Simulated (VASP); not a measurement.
# TiO2 (Fm-3m) in VASP: notebook

Runs on TiO2. Level: PBE. Tasks: G0W0 quasiparticle levels.

Everything below comes from runs of VASP 6.6.1. Logs are shortened: lines on timing, memory, paths and dates and some standing lists are left out, and cuts for length are marked.

## 1. The cell of the first run

It takes space group Fm-3m (No. 225, cubic). Conventional cell: a = 4.794 Å, b = 4.794 Å, c = 4.794 Å, α = 90.00°, β = 90.00°, γ = 90.00°. Ti (site symmetry m-3m) has 8 O at 2.08 Å within 2.7 Å. O (site symmetry -43m) has 4 Ti at 2.08 Å and 6 O at 2.40 Å within 2.7 Å.

## 2. G0W0 quasiparticle levels, PBE

Contents of POSCAR:

```
TiO2
1.0
    0.0000000000      2.3968272579      2.3968272579
    2.3968272579      0.0000000000      2.3968272579
    2.3968272579      2.3968272579      0.0000000000
Ti O
1 2
Direct
    0.0000000000      0.0000000000      0.0000000000
    0.2500000000      0.2500000000      0.2500000000
    0.7500000000      0.7500000000      0.7500000000
```

Contents of INCAR.step1:

```
SYSTEM = TiO2
PREC     = Accurate       ! precision mode
ENCUT    = 500            ! plane-wave cutoff, eV
EDIFF    = 1E-8           ! SCF threshold, eV
ISMEAR   = 0              ! smearing method
SIGMA    = 0.01           ! smearing width, eV
LREAL    = .False.        ! projectors in reciprocal space
LASPH    = .True.         ! aspherical terms in the spheres
NELM     = 60             ! most SCF steps
ALGO     = Normal         ! electronic algorithm
LWAVE    = .True.         ! write WAVECAR
LCHARG   = .False.        ! write CHGCAR
GGA      = PE             ! functional
```

Contents of INCAR.step2:

```
SYSTEM = TiO2
PREC     = Accurate       ! precision mode
ENCUT    = 500            ! plane-wave cutoff, eV
EDIFF    = 1E-8           ! SCF threshold, eV
ISMEAR   = 0              ! smearing method
SIGMA    = 0.01           ! smearing width, eV
LREAL    = .False.        ! projectors in reciprocal space
LASPH    = .True.         ! aspherical terms in the spheres
NELM     = 1              ! most SCF steps
ALGO     = Exact          ! electronic algorithm
LWAVE    = .True.         ! write WAVECAR
LCHARG   = .False.        ! write CHGCAR
GGA      = PE             ! functional
NBANDS   = 72             ! bands
LOPTICS  = .True.         ! frequency-dependent dielectric function
ISTART   = 1
```

Contents of INCAR.step3:

```
SYSTEM = TiO2
PREC     = Accurate       ! precision mode
ENCUT    = 500            ! plane-wave cutoff, eV
EDIFF    = 1E-8           ! SCF threshold, eV
ISMEAR   = 0              ! smearing method
SIGMA    = 0.01           ! smearing width, eV
LREAL    = .False.        ! projectors in reciprocal space
LASPH    = .True.         ! aspherical terms in the spheres
ALGO     = EVGW0          ! electronic algorithm
LWAVE    = .False.        ! write WAVECAR
LCHARG   = .False.        ! write CHGCAR
GGA      = PE             ! functional
NELMGW   = 1            
NBANDS   = 72             ! bands
ENCUTGW  = 80.0           ! cutoff of the response function
NOMEGA   = 48             ! frequency points
PRECFOCK = Fast         
ISTART   = 1            
NBANDSGW = 20
```

Contents of KPOINTS:

```
regular mesh
0
Gamma
  4 4 4
  0 0 0
```

Potentials or basis: VASP PAW PBE potentials, release 64 (Ti_sv_GW, O_GW).

Command:

```bash
> cat potpaw_PBE.64/Ti_sv_GW/POTCAR potpaw_PBE.64/O_GW/POTCAR > POTCAR
> cp INCAR.step1 INCAR
> mpirun -np 1 vasp_std > vasp.out
> cp INCAR.step2 INCAR
> mpirun -np 1 vasp_std > vasp.out
> cp INCAR.step3 INCAR
> mpirun -np 1 vasp_std > vasp.out
```

OUTCAR:

```text
SYSTEM = TiO2
   PREC = Accurate
   ENCUT = 500
   EDIFF = 1E-8
   ISMEAR = 0
   LREAL = .False.
   LASPH = .True.
   GGA = PE
   NELMGW = 1
   ENCUTGW = 80.0
   PRECFOCK = Fast
   ISTART = 1

 ion  position               nearest neighbor table
   1  0.000  0.000  0.000-   3 2.08   3 2.08   3 2.08   2 2.08   3 2.08   2 2.08   2 2.08   2 2.08

   2  0.250  0.250  0.250-   1 2.08   1 2.08   1 2.08   1 2.08
   3  0.750  0.750  0.750-   1 2.08   1 2.08   1 2.08   1 2.08

  LATTYP: Found a face centered cubic cell.
 ALAT       =     4.7936545158

  Lattice vectors:

 A1 = (   0.0000000000,   2.3968272579,   2.3968272579)
 A2 = (   2.3968272579,   0.0000000000,   2.3968272579)
 A3 = (   2.3968272579,   2.3968272579,   0.0000000000)

Analysis of symmetry for initial positions (statically):
=====================================================================
 Subroutine PRICEL returns:
 Original cell was already a primitive cell.

 Routine SETGRP: Setting up the symmetry group for a
 face centered cubic supercell.

 Subroutine GETGRP returns: Found 48 space group operations
 (whereof 48 operations were pure point group operations)
 out of a pool of 48 trial point group operations.

The static configuration has the point symmetry O_h .

Analysis of symmetry for dynamics (positions and initial velocities):
=====================================================================
 Subroutine PRICEL returns:
 Original cell was already a primitive cell.

 Routine SETGRP: Setting up the symmetry group for a
 face centered cubic supercell.

 Subroutine GETGRP returns: Found 48 space group operations
 (whereof 48 operations were pure point group operations)
 out of a pool of 48 trial point group operations.

The dynamic configuration has the point symmetry O_h .

 Subroutine INISYM returns: Found 48 space group operations
 (whereof 48 operations are pure point group operations),
 and found     1 'primitive' translations

----------------------------------------------------------------------------------------

                                     Primitive cell

  volume of cell :      27.5385

  direct lattice vectors                    reciprocal lattice vectors
     0.000000000  2.396827258  2.396827258    -0.208609110  0.208609110  0.208609110
     2.396827258  0.000000000  2.396827258     0.208609110 -0.208609110  0.208609110
     2.396827258  2.396827258  0.000000000     0.208609110  0.208609110 -0.208609110

  length of vectors
     3.389625615  3.389625615  3.389625615     0.361321577  0.361321577  0.361321577

  position of ions in fractional coordinates (direct lattice)
     0.000000000  0.000000000  0.000000000
     0.250000000  0.250000000  0.250000000
     0.750000000  0.750000000  0.750000000

  ion indices of the primitive-cell ions
   primitive index   ion index
                 1           1
                 2           2
                 3           3

----------------------------------------------------------------------------------------

 KPOINTS: regular mesh

Automatic generation of k-mesh.
 Grid dimensions read from file:
 generate k-points for:    4    4    4

 Generating k-lattice:

  Cartesian coordinates                     Fractional coordinates (reciprocal lattice)
    -0.052152277  0.052152277  0.052152277     0.250000000  0.000000000  0.000000000
     0.052152277 -0.052152277  0.052152277     0.000000000  0.250000000  0.000000000
     0.052152277  0.052152277 -0.052152277     0.000000000  0.000000000  0.250000000

  Length of vectors
     0.090330394  0.090330394  0.090330394

  Shift w.r.t. Gamma in fractional coordinates (k-lattice)
     0.000000000  0.000000000  0.000000000

 Subroutine IBZKPT returns following result:
 ===========================================

 Found      8 irreducible k-points:

 Following reciprocal coordinates:
            Coordinates               Weight
  0.000000  0.000000  0.000000      1.000000
  0.250000  0.000000  0.000000      8.000000
  0.500000  0.000000  0.000000      4.000000
  0.250000  0.250000  0.000000      6.000000
  0.500000  0.250000  0.000000     24.000000
 -0.250000  0.250000  0.000000     12.000000
  0.500000  0.500000  0.000000      3.000000
 -0.250000  0.500000  0.250000      6.000000
   k-points           NKPTS =      8   k-points in BZ     NKDIM =     64   number of bands    NBANDS=     72
   number of dos      NEDOS =    301   number of ions     NIONS =      3
   total plane-waves  NPLWV =  21952
   dimension x,y,z NGX =    28 NGY =   28 NGZ =   28
   dimension x,y,z NGXF=    56 NGYF=   56 NGZF=   56
   ions per type =               1   2
   NGX,Y,Z   is equivalent  to a cutoff of  13.73, 13.73, 13.73 a.u.
   NGXF,Y,Z  is equivalent  to a cutoff of  27.47, 27.47, 27.47 a.u.
 SYSTEM =  TiO2
   PREC   = accura    normal or accurate (medium, high low for compatibility)
   ISTART =      1    job   : 0-new  1-cont  2-samecut
   ICHARG =      0    charge: 1-file 2-atom 10-const
   ISPIN  =      1    spin polarized calculation?
   LNONCOLLINEAR =      F non collinear calculations
   LSORBIT =      F    spin-orbit coupling
   LASPH  =      T    aspherical Exc in radial PAW
   ENCUT  =  500.0 eV  36.75 Ry    6.06 a.u.   6.18  6.18  6.18*2*pi/ulx,y,z
   NELM   =     60;   NELMIN=  2; NELMDL=  0     # of ELM steps
   EDIFF  = 0.1E-07   stopping-criterion for ELM
   LREAL  =      F    real-space projection
   EDIFFG = 0.1E-06   stopping-criterion for IOM
   NSW    =      0    number of steps for IOM
   IBRION =     -1    ionic relax: 0-MD 1-quasi-New 2-CG
   NFREE  =      0    steps in history (QN), initial steepest desc. (CG)
   ISIF   =      0    stress and relaxation
   ISYM   =      3    0-nonsym 1-usesym 2-fastsym
   POTIM  = 0.5000    time-step for ionic-motion
   TEBEG  =    0.0;   TEEND  =   0.0 temperature during run
   PSTRESS=    0.0 pullay stress
   NELECT =      24.0000    total number of electrons
   NUPDOWN=      -1.0000    fix difference up-down
   EMIN   =  10.00;   EMAX   =-10.00  energy-range for DOS
   EFERMI =   0.00;   METHOD = LEGACY
   ISMEAR =     0;   SIGMA  =   0.01  broadening in eV -4-tet -1-fermi 0-gaus
   EFERMI_NEDOS =   21; number of points for ismear=-14 and -15
   IALGO  =     38    algorithm
   IMIX   =      4    mixing-type and parameters
     AMIX     =   0.40;   BMIX     =  1.00
     AMIX_MAG =   1.60;   BMIX_MAG =  1.00
  volume/ion in A,a.u.               =       9.18        61.95
  Fermi-wavevector in a.u.,A,eV,Ry     =   1.563742  2.955044 33.270189  2.445290
  Thomas-Fermi vector in A             =   2.666469
   LORBIT       =      0    0 simple, 1 ext, 2 COOP (PROOUT), +10 PAW based schemes
   GGA     = PE    functional components
   LHFCALC =     T    Hartree Fock is set to
   PRECFOCK=fast      Normal, Fast or Accurate (Low or Medium for compatibility)
   ENCUT4O =  -1.0   cutoff for four orbital integrals eV
   NKREDX  =     1    reduce k-point grid by
   NKREDY  =     1    reduce k-point grid by
   NKREDZ  =     1    reduce k-point grid by
   AEXX    =    1.0000 exact exchange contribution
   HFSCREEN=    0.0000 screening length (either q_TF or 0.3 A-1)
   HFSCREENC=   0.0000 screening length for correlation (either q_TF or 0.3 A-1)
   ENCUTFOCK=  -1.0 apply spherical cutoff to Coloumb kernel
   IVDW    =     0    specifies the selected vdW correction
   LEPSILON=     F    determine dielectric tensor
   LRPA    =     F    only Hartree local field effects (RPA)
   LRPAFORCE           =     F    calculate RPA forces
   ENCUTGW             =  80.0    cutoff for response function in eV
   ENCUTGWSOFT         =  64.0    soft cutoff for Coulomb kernel in GW response function in eV
   ENCUTLF             =  -1.0    cutoff for local field effects
   NELMGW              =     1    number of iterations in solving QP/BSE equation
   NELMHF              =     1    number of iterations in the inner HF iteration
   NKREDLFX            =     1    NKREDLFY  =   1   NKREDLFZ  =   1
 non-spin polarized calculation
 Gauss-broadening in eV      SIGMA  =   0.01
  energy-cutoff  :      500.00
  volume of cell :       27.54
 maximum number of plane-waves:       725
 NGX is ok and might be reduce to    28
  NGX = 14; NGY = 14; NGZ = 14
   NGX = 13   NGY = 13   NGZ = 13
 maximum number of plane-waves:        59
 NGX is ok and might be reduce to    10

 QP shifts <psi_nk| G(iteration)W_0 |psi_nk>: iteration 1
 for sc-GW calculations column KS-energies equals QP-energies in previous step
 and V_xc(KS)=  KS-energies - (<T + V_ion + V_H > + <T+V_H+V_ion>^1  + <V_x>^1)

 k-point   1 :       0.0000    0.0000    0.0000
  band No.  KS-energies  QP-energies   sigma(KS)   V_xc(KS)     V^pw_x(r,r')   Z            occupation Imag(sigma)

      1     -50.3638     -52.3456     -28.2657     -24.9370     -41.6328       0.5954       2.0000       1.5921
      2     -26.4532     -27.2179     -25.3983     -24.2290     -34.5768       0.6539       2.0000       1.0328
      3     -26.4532     -27.2179     -25.3983     -24.2290     -34.5768       0.6539       2.0000       1.0328
      4     -26.4532     -27.2179     -25.3983     -24.2290     -34.5768       0.6539       2.0000       1.0328
      5     -12.3776     -13.5431     -20.4658     -18.7116     -30.6069       0.6644       2.0000       1.7501
      6      -8.5454     -10.0094     -23.0623     -20.9987     -32.1672       0.7094       2.0000       1.2632
[... 12 lines left out ...]
     19      21.5902      22.1953     -10.2896     -11.0223      -4.8397       0.8258       0.0000      -0.5335
     20      21.5902      22.1953     -10.2896     -11.0223      -4.8397       0.8258       0.0000      -0.5335

 k-point   2 :       0.2500    0.0000    0.0000
  band No.  KS-energies  QP-energies   sigma(KS)   V_xc(KS)     V^pw_x(r,r')   Z            occupation Imag(sigma)

      1     -50.3519     -52.3360     -28.2702     -24.9493     -41.6387       0.5975       2.0000       1.5867
      2     -26.5840     -27.3528     -25.2514     -24.0590     -34.5375       0.6448       2.0000       1.1123
      3     -26.4685     -27.2365     -25.3858     -24.2107     -34.5765       0.6536       2.0000       1.0432
      4     -26.4685     -27.2365     -25.3858     -24.2107     -34.5765       0.6536       2.0000       1.0432
      5     -11.7060     -12.9210     -20.9658     -19.1460     -30.8276       0.6676       2.0000       1.6057
      6      -9.2608     -10.6564     -22.5183     -20.5142     -31.7696       0.6964       2.0000       1.3547
[... 12 lines left out ...]
     19      21.3378      22.1226     -12.1369     -13.1107      -6.3539       0.8059       0.0000      -0.6483
     20      23.4631      24.2693     -10.8583     -11.8168      -5.0606       0.8411       0.0000      -0.8090
[... 102 lines left out ...]
      3     -26.5295     -27.3065     -25.3330     -24.1347     -34.5697       0.6485       2.0000       1.0842
      4     -26.5295     -27.3065     -25.3330     -24.1347     -34.5697       0.6485       2.0000       1.0842
      5     -10.3805     -11.6493     -22.1090     -20.2244     -31.4915       0.6732       2.0000       1.3244
      6     -10.1027     -11.4181     -21.9821     -20.0538     -31.5003       0.6821       2.0000       1.4618
[... 12 lines left out ...]
     19      21.5209      22.2587     -12.2441     -13.1461      -6.5527       0.8180       0.0000      -0.6249
     20      23.5561      24.9164     -14.3705     -16.0925      -7.9993       0.7899       0.0000      -0.8842

 k-point   8 :      -0.2500    0.5000    0.2500
  band No.  KS-energies  QP-energies   sigma(KS)   V_xc(KS)     V^pw_x(r,r')   Z            occupation Imag(sigma)

      1     -50.3324     -52.3468     -28.2778     -24.9704     -41.6482       0.6091       2.0000       1.5782
      2     -26.6263     -27.3939     -25.2057     -24.0127     -34.5330       0.6435       2.0000       1.1388
      3     -26.6263     -27.3939     -25.2057     -24.0127     -34.5330       0.6435       2.0000       1.1388
      4     -26.5307     -27.3063     -25.3286     -24.1318     -34.5641       0.6481       2.0000       1.0839
      5     -10.2524     -11.5431     -22.0408     -20.1350     -31.4888       0.6772       2.0000       1.3909
      6     -10.2524     -11.5431     -22.0408     -20.1350     -31.4888       0.6772       2.0000       1.3909
[... 12 lines left out ...]
     19      23.4093      24.7216     -13.8904     -15.5098      -7.6230       0.8103       0.0000      -0.8551
     20      23.9380      25.0215     -12.7243     -14.0247      -6.6111       0.8332       0.0000      -1.0120
```

It took 2.8 min on 1 thread of Intel Xeon Platinum 8259CL at 2.50GHz (Skylake/Cascade Lake), shared host; peak memory 0.25 GiB.

What came out:

```
Band gap on the k mesh, mean-field level : 1.14 eV, indirect (least direct gap 1.85 eV)
Quasiparticle gap                        : 2.50 eV
Least direct quasiparticle gap           : 3.23 eV
```

Caveat: the k points lie up to 0.57 Å⁻¹ apart; screening cutoff and mesh are small and nothing is extrapolated, so the quasiparticle values aren't converged.

(Continued in part 2 of 2.)

Follow-up:

The output of the VASP run above holds a warning:

```
Automatic setting of frequency mesh for GW failed. Frequency mesh
properly not suitable for determining QP energies. Consider
increasing number of kpoints.
```

The frequency grid, with NOMEGA = 48 and OMEGAMAX left to VASP, is too coarse for a Kohn–Sham gap of 1.14 eV. The warning speaks of k-points, but it appears when OMEGAMAX/NOMEGA is more than about half the Kohn–Sham gap, and a denser frequency grid ends it on the same k mesh.

So the calculation was run again with these lines in the INCAR, all else as before:

```
NOMEGA = 96
OMEGAMAX = 30
```

The warning no longer appears. A third run, with NOMEGA = 192, tests whether that is enough.

|  | first run | second run | third run |
| --- | --- | --- | --- |
| quasiparticle gap (eV) | 2.50 | 2.29 | 2.24 |
| least direct quasiparticle gap (eV) | 3.23 | 2.97 | 2.93 |

The coarse grid made the gap 0.21 eV wider than the second run's. Refining further moves it by only 0.05 eV, so about 2.24 eV is the value to keep from these settings. The k mesh, the bands and the response cutoff are unchanged, so this says nothing about their convergence.

All runs used VASP 6.6.1, the later ones in a build with local bug fixes that don't change this comparison. The second took 90 s on one core of an Intel Xeon 6975P-C, on a shared host.
